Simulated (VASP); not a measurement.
# GaAs: G0W0 on PBE, by volume over the given one and cell

GaAs, F-43m (no. 216), 2 atoms in the cell. PBE, GW; PAW potentials As_GW, Ga_d_GW (PBE set).

| Volume over the given one | Cell | Quasiparticle gap on the mesh (eV) | Gap of the starting point on the mesh (eV) | Quasiparticle gap at the zone centre (eV) | Starting gap at the zone centre (eV) | Correction of the gap between the band edges on the mesh (eV) | Time (s) |
|---|---|---|---|---|---|---|---|
| 0.94 | scale = 0.94 | 1.69 | 0.98 | 1.96 | 0.98 | 0.71 | 68 |
| 0.97 | scale = 0.97 | 1.67 | 0.73 | 1.67 | 0.73 | 0.93 | 74 |
| 1 | as given | 1.38 | 0.50 | 1.38 | 0.50 | 0.88 | 106 |
| 1.03 | scale = 1.03 | 1.13 | 0.28 | 1.13 | 0.28 | 0.85 | 110 |

Limits: the mesh is coarse: the screening isn't converged, and the gap may still move by about 0.1 eV.

## Input of the first row

INCAR.step1:
```
PREC = Accurate
ENCUT = 500
ISMEAR = 0
SIGMA = 0.05
LASPH = T
LREAL = F
GGA = PE
ALGO = Normal
EDIFF = 1E-8
NELM = 150
LWAVE = T
LCHARG = F
KPAR = 4
```

INCAR.step2, as INCAR.step1 but for:
```
- ALGO = Normal
- NELM = 150
+ ALGO = Exact
+ NELM = 1
+ ISTART = 1
+ NBANDS = 204
+ LOPTICS = T
```

INCAR.step3:
```
PREC = Accurate
ENCUT = 500
ISMEAR = 0
SIGMA = 0.05
LASPH = T
LREAL = F
GGA = PE
ALGO = EVGW0
NBANDS = 204
NBANDSGW = 13
ENCUTGW = 160
NOMEGA = 48
PRECFOCK = Fast
ISTART = 1
LWAVE = F
LCHARG = F
NELMGW = 1
KPAR = 4
```

KPOINTS:
```
k-points
0
Gamma
  4 4 4
```

POSCAR:
```
GaAs
1.0
    0.0000000000      2.7691429914      2.7691429914
    2.7691429914      0.0000000000      2.7691429914
    2.7691429914      2.7691429914      0.0000000000
As Ga
1 1
Direct
    0.7500000000      0.7500000000      0.7500000000
    0.0000000000      0.0000000000      0.0000000000
```

Commands (each step's output is kept before the next begins):
```
cat potpaw_PBE.64/As_GW/POTCAR potpaw_PBE.64/Ga_d_GW/POTCAR > POTCAR
cp INCAR.step1 INCAR
mpirun -np 4 vasp_std > vasp.out
cp INCAR.step2 INCAR
mpirun -np 4 vasp_std > vasp.out
cp INCAR.step3 INCAR
mpirun -np 4 vasp_std > vasp.out
```

VASP 6.6.1 took 68 s on 4 cores (Intel Xeon Platinum 8259CL @ 2.50GHz (Skylake/Cascade Lake)), a shared host.

Checking the settings:

The output of some of the VASP runs behind these results holds a warning:

```
Automatic setting of frequency mesh for GW failed. Frequency mesh
properly not suitable for determining QP energies. Consider
increasing number of kpoints.
```

The frequency grid is too coarse. The warning speaks of k-points, but it appears when OMEGAMAX/NOMEGA is more than about half the Kohn–Sham gap, and a denser frequency grid ends it on the same k mesh.

The runs in the next table were repeated with the change shown and all else as before, and then once more to test whether that is enough. The warning no longer appears. No other runs are compared here.

| run | change | quantity | first run | second run | third run |
| --- | --- | --- | --- | --- | --- |
| GaAs, PBE, 4×4×4 mesh, input cell of 23.27 Å³ per atom | NOMEGA 48 → 240, OMEGAMAX default → 30, then NOMEGA 368 | quasiparticle gap (eV) | 1.13 | 1.11 | 1.10 |
| GaAs, PBE, 4×4×4 mesh, input cell of 22.59 Å³ per atom | NOMEGA 48 → 144, OMEGAMAX default → 30, then NOMEGA 240 | quasiparticle gap (eV) | 1.38 | 1.38 | 1.36 |

The first change moves the values by up to 0.02 eV, and the next by up to 0.02 eV, which is a guide to the uncertainty that this setting still leaves. The k mesh, the bands and the response cutoff are unchanged, so this says nothing about their convergence.

All runs used VASP 6.6.1, the later ones in a build with local bug fixes that don't change this comparison. The second runs took 172 s to 205 s each on one core of an Intel Xeon, on a shared host.
